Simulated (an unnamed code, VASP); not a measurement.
# SiO2 in two plane-wave programs

One calculation is typed for both programs; each brings its own data sets. How far apart do they land? The cell is taken from a series of runs on this material, whose earlier steps may have relaxed, scaled, displaced or heated it; both programs get it as it stands.

Calculated with the unnamed code; plane waves, with VASP 6.6.1 beside it; PBE0 form with 15 % exact exchange.

**1. Starting point**

It takes space group P3_221 (No. 154, trigonal). Conventional cell: a = 4.916 Å, b = 4.916 Å, c = 5.408 Å, α = 90.00°, β = 90.00°, γ = 120.00°. Nearest to Si lie 4 O at 1.61 Å. Nearest to O lie 2 Si at 1.61 Å. Farther neighbours and most contacts between anions are not listed.

Structure file:

```cif
data_structure
_symmetry_space_group_name_H-M 'P 1'
_symmetry_Int_Tables_number 1
_cell_length_a 4.9164
_cell_length_b 4.9164
_cell_length_c 5.4084
_cell_angle_alpha 90.000
_cell_angle_beta 90.000
_cell_angle_gamma 120.000
_cell_volume 113.21
loop_
_atom_site_label
_atom_site_type_symbol
_atom_site_fract_x
_atom_site_fract_y
_atom_site_fract_z
_atom_site_occupancy
Si1 Si 0.46973 0.00000 0.66667 1
Si2 Si 0.00000 0.46973 0.33333 1
Si3 Si 0.53027 0.53027 0.00000 1
O4 O 0.41354 0.26758 0.78558 1
O5 O 0.73242 0.14596 0.45225 1
O6 O 0.85404 0.58646 0.11891 1
O7 O 0.26758 0.41354 0.21442 1
O8 O 0.14596 0.73242 0.54775 1
O9 O 0.58646 0.85404 0.88109 1
```

**2. The unnamed code: G0W0 gap, PBE0 form with 15 % exact exchange**

The unnamed code runs on its PAW soft_1 files.

Quasiparticle shifts depend on high empty states and on the cores, so they are the hardest test of two PAW sets.

File input.yaml:

```yaml
crystal:
  lattice:
    - [4.91636, 0.0, 0.0]
    - [-2.45818, 4.2576926541, 0.0]
    - [0.0, 0.0, 5.4084]
  atoms:
    - { symbol: Si, position: [0.46973, 0.0, 0.6666666667] }
    - { symbol: Si, position: [0.0, 0.46973, 0.3333333333] }
    - { symbol: Si, position: [0.53027, 0.53027, 0.0] }
    - { symbol: O, position: [0.41354, 0.26758, 0.78558] }
    - { symbol: O, position: [0.73242, 0.14596, 0.4522466667] }
    - { symbol: O, position: [0.85404, 0.58646, 0.1189133333] }
    - { symbol: O, position: [0.26758, 0.41354, 0.21442] }
    - { symbol: O, position: [0.14596, 0.73242, 0.5477533333] }
    - { symbol: O, position: [0.58646, 0.85404, 0.8810866667] }
kpoints:
  mp_grid: { grid: [6, 6, 2] }
hamiltonian:
  xc: { exchange: pbe, correlation: pbe, exx: { coeff: 0.15 } }
  pseudopotentials: { kind: paw, paw: { folder: soft_1 } }
scf:
  occupations: { method: fixed }
gw:
  n_empty_bands: 472
  ecut_chi: 150.0
  qp_bands: [v3, c3]
  qp_kpoints: band_edges
  screening: { model: contour_deformation }
```

Command:

```sh
dft run input.yaml --threads 3 --pin off --max-ram 92160MiB --backend cuda --events-out ev --progress --plain --runs-dir out --devices 1 --max-vram 13GiB
```

Numbers of over 12 decimals in the logs are rounded to 6 here.

Output:

```text
GPUs: using 1 of 1 available (devices: 1).
Engine: dft, x86_64-unknown-linux-gnu
Pseudopotentials: kind: paw
Pseudopotential: Si, paw, valence charge 4, recommended cutoff 420 eV (normal), soft_1/Si.paw
Pseudopotential: O, paw, valence charge 6, recommended cutoff 420 eV (normal), soft_1/O.paw
Functional definition: unnamed
  parameter a_1 = 0.15
  exchange = (1 - a_1)*pbe_x + a_1*exact_x
  correlation = pbe_c
davidson cushion auto → on  (no smearing: the cushion is to keep the highest requested band from converging to the state above it; pin scf.eigensolver.cushion to override)
device memory: the entry about to start is reckoned to put 1.8 GiB on a device that reports 57.6 GiB free (of which the cap on the GPU budget leaves the run 13.0 GiB)
GPU FFT provider: cuFFT
GPU libraries: cuBLAS 13.8.2, cuFFT 12.4.0, cuSOLVER 12.3.4
Crystal: 9 atoms, lattice volume = 113.211 Å³
Basis set: ecut = 420 eV, 2209 PW (Γ)
Bands: 33, of which v1, the nominal top of the filled ones, is band 24 counted from 1 (23 counted from 0)
Symmetry: 6 space group operations
Space group: P3221 (ITA 154), of the structure as read, at distance tolerance 4.8e-5 Å
k-points: 14 of 72 (time reversal used)
Non-local potential: Si, projectors of the file, l = 0: 2, l = 1: 2, l = 2: 1
Non-local potential: O, projectors of the file, l = 0: 2, l = 1: 2, l = 2: 1
PAW form: soft (Blöchl's): semilocal exchange-correlation on the pseudo side does not see the compensation charge
PAW frozen core: Si, regenerated for the run's functional, and the local potential with it (the file was generated under x = pbe(κ = 0.804, μ = 0.219515), c = pbe(β = 0.066725))
PAW frozen core: O, regenerated for the run's functional, and the local potential with it (the file was generated under x = pbe(κ = 0.804, μ = 0.219515), c = pbe(β = 0.066725))
PAW one-centre angular grid: Si, 110 points (default); XC on 64 Gauss nodes
PAW one-centre angular grid: O, 110 points (default); XC on 64 Gauss nodes
Initial density: superposition of atomic densities (chi_scale 0.1, normalization cell, long waves kept (reshape's long-wave potential 0.01 eV rms))
Initial wavefunctions: pseudopotential atomic-orbital guess
GPU buffer pool allocated for 51840 grid points (all kernels)
GPU transforms: local potential and band sums: pruned to the plane-wave sphere, on 36×36×40
Functional: x = pbe(κ = 0.804, μ = 0.219515), c = pbe(β = 0.066725), warm-up for x = 0.85 pbe(κ = 0.804, μ = 0.219515) + 0.15 exact, c = pbe(β = 0.066725)
SCF iter   1: F=—  HF=-5327.216536 eV  |F-HF|=—  |Δ(HF+E_count)|=         —  Δρ=1.36e-1  dr2=1.85e1  ethr=1.00e-1  ⟨swp⟩=5.1  Hψ=1694  notcnv=0
preconditioner: auto → none  [insulator: Δε(μ)=7.396 eV  Ē_g=18.260 eV  n_scr=22 (ndim 8)  ℏωp=24.2 eV  f_vac=0.003]
SCF iter   2: F=—  HF=-5322.664530 eV  |F-HF|=—  |Δ(HF+E_count)|=    4.55e0  Δρ=6.81e-2  dr2=2.20e0  ethr=3.86e-2  ⟨swp⟩=3.4  Hψ=1346  notcnv=0  defer=1
SCF iter   3: F=—  HF=-5322.127004 eV  |F-HF|=—  |Δ(HF+E_count)|=   5.38e-1  Δρ=2.19e-2  dr2=2.26e-1  ethr=4.58e-3  ⟨swp⟩=3.2  Hψ=1209  notcnv=0  defer=1
iter 4 solved again at ethr=2.11e-5 eV; its pass at ethr=4.71e-4 eV (dr2=1.01e-2 eV) is discarded
SCF iter   4: F=—  HF=-5322.173135 eV  |F-HF|=—  |Δ(HF+E_count)|=   4.61e-2  Δρ=3.17e-3  dr2=1.08e-2  ethr=2.11e-5  ⟨swp⟩=3.9  Hψ=2445  notcnv=0  defer=1
SCF iter   5: F=-5322.168702 eV  HF=-5322.169668 eV  |F-HF|=9.66e-4  |Δ(HF+E_count)|=   3.47e-3  Δρ=1.18e-3  dr2=1.48e-3  ethr=2.11e-5  ⟨swp⟩=2.4  Hψ=1037  notcnv=0
SCF 1 stopped early in 5 iterations: F = -5322.168702 eV  dr2 = 1.48e-3
  greatest PAW one-centre occupation: 0.861 electrons in one spin orbital (limit 2), on the O atom at site 5 (counted from 0), in its partial waves of l = 0
device memory: the entry about to start is reckoned to put 2.2 GiB on a device that reports 55.2 GiB free (of which the cap on the GPU budget leaves the run 13.0 GiB)
GPU FFT provider: cuFFT
GPU libraries: cuBLAS 13.8.2, cuFFT 12.4.0, cuSOLVER 12.3.4
Initial density: handed on by an earlier stage of this run
Initial wavefunctions: those handed on with the density
GPU buffer pool allocated for 51840 grid points (all kernels)
GPU transforms: local potential and band sums: pruned to the plane-wave sphere, on 36×36×40
Functional: x = 0.85 pbe(κ = 0.804, μ = 0.219515) + 0.15 exact, c = pbe(β = 0.066725)
Exchange kernel: α = 0.1500, full range, Wigner–Seitz truncation, v(0) = 12799.9232 eV·Å³, q-mesh 6×6×2, nearest image of the exchange supercell L = 10.82 Å, pair-density grid 24×24×27, without the augmentation charges, whose exchange is taken in its separable form by FFT convolution over the k-point mesh (sized by the pseudopotential files, 30×30×40 at the most), smooth part of the exact exchange by density-matrix convolution in up to 2.64 GiB of GPU memory as planned if the GPU has room (build and FFT work areas not counted)
Frozen-core exchange: fock
[...]
k-point 1: bands = [... 20 lower, 0.2256, 1.2369, 1.2369, 1.3656, 11.0155, 11.0155, 12.1092, 12.9042, ... 2 higher]
  k-point 2: bands = [... 20 lower, 0.4229, 0.6491, 1.1925, 1.2304, 9.4424, 12.4059, 12.4711, 12.9408, ... 2 higher]
  k-point 13: bands = [... 20 lower, 0.5007, 0.6777, 0.8577, 0.8577, 12.2520, 12.8913, 12.8913, 13.2458, ... 2 higher]
  guard bands above this table: 3 of the run's 33 bands. The solve was not asked for them (output.publish_guard_bands: true or output.eigenvalues: true publishes all)
--- G₀W₀: contour deformation, 5 samples at zero and on the imaginary axis and 1 off it, 72 q-points, 472 empty bands' worth ---
  eigenvalues of the whole cell's RPA ε∞ on this k-mesh (on a slab, of 1 + 4πα/V) = 2.1535, 2.1535, 2.1773; static W/v taken at q = 0 is 0.459319
  bands read: the sum over 496 bands ends inside a degenerate multiplet in 1 slot, whose members it reads at an even weight; the widest, k=1: bands 496 to 497 (counted from 1) at 1/2 each
  gw.qp_kpoints: band_edges: 14 of 14 stored k-points solved, in 1 pass; an edge of the gap read off the rows below is read off those points alone
    ik  band        ε_KS         Σx   Σc(E_QP)       V_xc       Z   E_QP_lin       E_QP  E_QP is
     0    22      0.7482   -26.4276     3.7649   -21.4050  0.8277    -0.5194    -0.5095  root
     0    23      1.1392   -26.3455     3.7059   -21.4128  0.8288    -0.0968    -0.0876  root
     0    24      1.1392   -26.3455     3.7059   -21.4128  0.8288    -0.0968    -0.0876  root
     0    25      9.0088    -7.4403    -3.2345   -11.5136  0.8834     9.8502     9.8476  root
     0    26     12.4182    -6.3177    -3.6473   -11.0117  0.8770    13.4697    13.4649  root
     0    27     12.4182    -6.3177    -3.6473   -11.0117  0.8770    13.4697    13.4649  root
     1    22      1.2369   -26.7869     3.7489   -21.8381  0.8282     0.0284     0.0371  root
     1    23      1.2369   -26.7869     3.7489   -21.8381  0.8282     0.0284     0.0371  root
     1    24      1.3656   -26.7669     3.7335   -21.8412  0.8283     0.1649     0.1735  root
     1    25     11.0155    -8.2121    -3.3250   -12.5525  0.8749    12.0352    12.0309  root
     1    26     11.0155    -8.2121    -3.3250   -12.5525  0.8749    12.0352    12.0309  root
     1    27     12.1092    -4.3144    -3.5867    -8.6949  0.8862    12.9058    12.9031  root
     2    22      0.6491   -26.2885     3.7607   -21.2541  0.8278    -0.6348    -0.6246  root
     2    23      1.1925   -26.5269     3.7257   -21.5851  0.8285    -0.0326    -0.0236  root
     2    24      1.2304   -26.5181     3.7159   -21.5902  0.8287     0.0095     0.0184  root
     2    25      9.4424    -7.6985    -3.2419   -11.8209  0.8812    10.3258    10.3229  root
     2    26     12.4059    -6.5966    -3.6876   -11.3704  0.8764    13.4974    13.4921  root
     2    27     12.4711    -6.4902    -3.7104   -11.2846  0.8764    13.5605    13.5552  root
     3    22      1.1151   -26.6579     3.7547   -21.6844  0.8279    -0.1128    -0.1038  root
     3    23      1.1494   -26.6528     3.7442   -21.6946  0.8282    -0.0735    -0.0645  root
     3    24      1.3294   -26.7518     3.7284   -21.8306  0.8285     0.1281     0.1366  root
     3    25     11.2181    -8.3353    -3.3978   -12.7933  0.8738    12.2829    12.2782  root
     3    26     11.2660    -8.0733    -3.3600   -12.4552  0.8747    12.2923    12.2879  root
     3    27     12.2888    -4.7086    -3.6155    -9.1744  0.8843    13.1423    13.1392  root
[...]
12    26     12.0365    -7.9848    -3.5287   -12.6245  0.8718    13.1531    13.1475  root
    12    27     12.5368    -8.2187    -3.4840   -12.8545  0.8695    13.6947    13.6886  root
    13    22      0.6777   -26.3003     3.7328   -21.3055  0.8281    -0.5942    -0.5843  root
    13    23      0.8577   -26.2145     3.7341   -21.2214  0.8280    -0.4112    -0.4013  root
    13    24      0.8577   -26.2145     3.7341   -21.2214  0.8280    -0.4112    -0.4013  root
    13    25     12.2520   -10.5555    -4.0664   -16.1811  0.8629    13.8229    13.8112  root
    13    26     12.8913    -6.4418    -3.5089   -10.9410  0.8764    13.8860    13.8816  root
    13    27     12.8913    -6.4418    -3.5089   -10.9410  0.8764    13.8860    13.8816  root
```

It took 84 s on 1 × NVIDIA H100 80GB HBM3 (shared by up to 6 runs) with 3 threads of AMD EPYC 7R13 (Zen 3), shared host; peak memory 2.2 GiB.

Reading the cycles: dr2 is the Hartree energy of the density residual (eV), the measure of convergence; HF is the Harris–Foulkes estimate of the energy, which meets the free energy F at convergence.

**Correction: the share of exact exchange, and the frequency grid**

Step 3, named below, is in a later part.

The two programs did not start from the same functional. The comparison was meant to have 15 % exact exchange, as the headings say and as the unnamed code was given, but the INCAR of VASP's run of step 3 has AEXX = 0.25. That is a valid input, so VASP had no reason to object, and the first comparison says nothing about the programs. The ground state, the empty bands and the GW step all have to be run again with the right share.

The frequency grid is coarse too. The input set NOMEGA = 64 and nothing else about the grid, which reaches 243 eV with a spacing of 0.54 eV near 10 eV. Unless CSHIFT is set, fewer frequencies also mean a wider broadening of the response, and a wide broadening shifts the quasiparticle levels.

The rerun takes more frequencies, sets the end of the grid's dense part (OMEGAMAX), and fixes CSHIFT so that grid and broadening can be tested one at a time. After a fresh ground state and empty bands, the GW step runs with these changes:

```diff
-AEXX = 0.25
+AEXX = 0.15
-NOMEGA = 64
+NOMEGA = 384
+MAXMEM = 1400
+OMEGAMAX = 30
+CSHIFT = 0.2
```

MAXMEM only caps each rank's memory. Started by `mpirun -np 16 vasp_std`, it gives these band edges in OUTCAR:

```text
 k-point   7 :       0.3333    0.3333    0.0000
  band No.  KS-energies  QP-energies   sigma(KS)   V_xc(KS)     V^pw_x(r,r')   Z            occupation Imag(sigma)
    ...
     24      -0.1500      -1.2561     -22.2287     -20.8925     -25.7670       0.8278       2.0000       0.0134
    ...
 k-point   1 :       0.0000    0.0000    0.0000
  band No.  KS-energies  QP-energies   sigma(KS)   V_xc(KS)     V^pw_x(r,r')   Z            occupation Imag(sigma)
    ...
     25       7.3992       8.2569      -9.1486     -10.1208      -6.0498       0.8821       0.0000      -0.0257
```

One finer run alone wouldn't show convergence, so it is part of a series:

| run | NOMEGA | OMEGAMAX (eV) | CSHIFT (eV) | spacing near 10 eV (eV) | gap (eV) |
| --- | --- | --- | --- | --- | --- |
| first run | 64 | default | default | 0.54 | 9.887 |
| with AEXX mended | 64 | default | default | 0.51 | 9.518 |
| test | 192 | 30 | 0.4 | 0.30 | 9.517 |
| test | 192 | 30 | 0.2 | 0.30 | 9.512 |
| rerun | 384 | 30 | 0.2 | 0.15 | 9.513 |

Doubling the grid from 192 to 384 points moves the gap by 1 meV. Halving the broadening from 0.4 to 0.2 eV moves it by 5 meV. The rerun is thus converged in the frequency integration to about 0.02 eV. The first run was on 8 MPI ranks of Intel Xeon 6975P-C (Granite Rapids), shared host. The new runs used another build of VASP 6.6.1, on 16 MPI ranks of AMD EPYC (Zen 5) in a virtual machine, shared host.

The quasiparticle gap on this mesh is 9.51 eV, not 9.89 eV: the first set-up put it 0.37 eV (4 %) too high. The smallest direct gap goes from 10.28 to 9.90 eV. Convergence in the bands, the response cutoff and the k mesh is a separate matter, which this test doesn't settle.

[end of part 1 of 2]

[Lines on the potential files, build, host, timing and source positions are cut from VASP's logs without a mark.]

[Logs are printed without paths, hosts, clocks, repeated set-up lines and the standing remarks that a program may print on its own settings, such as how far it seeks lower states.]

[Hosts, paths, dates, database ids (printed as entryN), source tags and the programs' standing remarks are cut or masked in the printed files.]

[VASP runs that did not converge can be left out without a line of their own.]
